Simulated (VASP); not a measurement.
Mg3Be:

```xyz
4
Lattice="3.9601 0.0000 0.0000 0.0000 3.9601 0.0000 0.0000 0.0000 3.9601" Properties=species:S:1:pos:R:3 pbc="T T T"
Mg    0.0000    1.9800    1.9800
Mg    1.9800    0.0000    1.9800
Mg    1.9800    1.9800    0.0000
Be    0.0000    0.0000    0.0000
```

- Program: VASP 6.6.1
- Task: relaxation of cell and atoms
- Functional: PBE
- Potentials or basis: VASP PAW PBE potentials, release 64 (Mg, Be)
- Cutoff: 600 eV
- k mesh: 4 × 4 × 4
- Occupations: gaussian, width 0.1 eV
- Spin: no spin polarisation

At the start: pressure 12.6 GPa; volume 15.53 Å³/atom.

Task: How do energy, volume and symmetry change on relaxing?

Result: Over 3 steps the energy falls by 109.3 meV/atom and the volume is 18.84 Å³/atom (+21.3 %); space group Pm-3m (No. 221, to 0.1 Å) before and after.

Step by step:
| step | energy change (eV) | largest force (eV/Å) | pressure (GPa) | volume (Å³) |
| --- | --- | --- | --- | --- |
| 1 | 0.0000 | 0.0000 | 12.63 | 62.10 |
| 2 | -0.4334 | 0.0000 | 0.87 | 73.76 |
| 3 | -0.4371 | 0.0000 | -0.10 | 75.35 |

Final structure:
```
Mg Be
1.0
     4.22372    0.00000    0.00000
     0.00000    4.22372    0.00000
     0.00000    0.00000    4.22372
Mg Be
3 1
Cartesian
  0.0000 2.1119 2.1119
  2.1119 0.0000 2.1119
  2.1119 2.1119 0.0000
  0.0000 0.0000 0.0000
```

Caveat: the k points lie up to 0.37 Å⁻¹ apart in the final cell; the volume moved by over 15 % at a fixed basis, so the end points are rough; the highest band isn't always empty, so the run may have too few bands.

Run time: the PBE cell relaxation behind this (4 atoms in its input) took 28 s (wall time) on one MPI rank of Intel Xeon 8259CL. Command: `mpirun -np 1 vasp_std > vasp.out`. The host was shared with other jobs, which can slow a run.

Checking the settings:

The output of the VASP run above holds a warning:

```
Your highest band is occupied at some k-points! Unless you are
performing a calculation for an insulator or semiconductor, without
unoccupied bands, you have included TOO FEW BANDS!! Please increase
the parameter NBANDS in file INCAR to ensure that the highest band
is unoccupied at all k-points. It is always recommended to include
a few unoccupied bands to accelerate the convergence of
molecular-dynamics runs (even for insulators or semiconductors),
since the presence of unoccupied bands improves wavefunction
prediction and helps to suppress 'band-crossings'.
```

With 8 bands the highest one wasn't always empty. A run without an empty band can't tell whether further states should be occupied, and if they should, its results are off.

The run was repeated with this line in the INCAR, all else as before:

```
NBANDS = 14
```

The warning no longer appears.

|  | first run | second run |
| --- | --- | --- |
| relaxed volume per atom (Å³) | 18.84 | 18.84 |
| relaxed length of the first cell vector (Å) | 4.224 | 4.224 |

Here the values hardly move, which could only be known by checking.

Both runs used VASP 6.6.1, the later one in a build with local bug fixes. The second took 18 s on one core of an Intel Xeon 6975P-C, on a shared host.
